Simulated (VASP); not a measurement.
The system is PbSe (Clausthalite).

```
CELL_PARAMETERS angstrom
0.00000 3.06969 3.06969
3.06969 0.00000 3.06969
3.06969 3.06969 0.00000
ATOMIC_POSITIONS crystal
Pb 0.00000 0.00000 0.00000
Se 0.50000 0.50000 0.50000
```

Base run:

- Program: VASP 6.6.1
- Functional: PBE
- Potentials or basis: VASP PAW PBE potentials, release 64 (Pb_d, Se)
- Cutoff: 520 eV
- k mesh: 6 × 6 × 6
- Occupations: gaussian, width 0.01 eV
- Spin: no spin polarisation

Its results: band gap on the k mesh 0.32 eV, direct; electronic dielectric tensor (diagonal) 39.29.

Problem. The run is repeated on the same cell with these changes: functional from PBE to r2SCAN. What comes out?

Solution. Band gap on the k mesh 0.61 eV, direct; electronic dielectric tensor (diagonal) 17.52.

r2SCAN gives the wider gap, since meta-GGAs in the generalised Kohn-Sham scheme recover part of the derivative discontinuity.

Caveats: the gap is small at this level, so the dielectric constant is sensitive to it; spin-orbit coupling is left out, which moves the levels of the heavy elements.

A k mesh can miss the band edges.

Cost: of two timed runs behind this (inputs of 2 atoms), the shorter took 1.8 min of wall time and the longer 42 min, on one MPI rank of AMD EPYC 9R45 (Zen 5) or Intel Xeon Platinum 8488C (Sapphire Rapids). Launch command: `mpirun -np 1 vasp_std > vasp.out`. The hosts were shared with other jobs.

Refining the calculation:

There is a warning in the output of one of the VASP runs behind these results (PbSe, r2SCAN, 6×6×6 mesh):

```
One or more components of EFIELD_PEAD are too large for comfort. In
all probability, you are too near to the onset of Zener tunneling.
Possible SOLUTIONS:
) Choose a smaller electric field.
) Use a less dense grid of k-points.
```

The finite field is too strong for this gap and k mesh. Near the onset of Zener tunnelling the polarised state is no longer stable, and the response needn't be linear. A weaker field also needs a tight EDIFF, as the signal shrinks with it.

The run was repeated with this line in the INCAR, and nothing else changed:

```
EFIELD_PEAD = 0.002 0.002 0.002
```

The warning no longer appears.

|  | first run | second run |
| --- | --- | --- |
| electronic dielectric constant, mean of the diagonal | 17.52 | 17.32 |
| largest Born charge in size, mean of the diagonal (e) | 4.67 | 4.74 |

With the change the largest Born charge rises by 0.07 e and the dielectric constant falls by 0.20 (1.1 %). The weaker field's signal is nearer the noise of the electronic convergence, so the difference is a guide to the uncertainty rather than a correction.

Both runs used VASP 6.6.1, the later one in a build with local bug fixes that don't change this comparison. The second took 24 min on one core of an Intel Xeon 6975P-C, on a shared host.
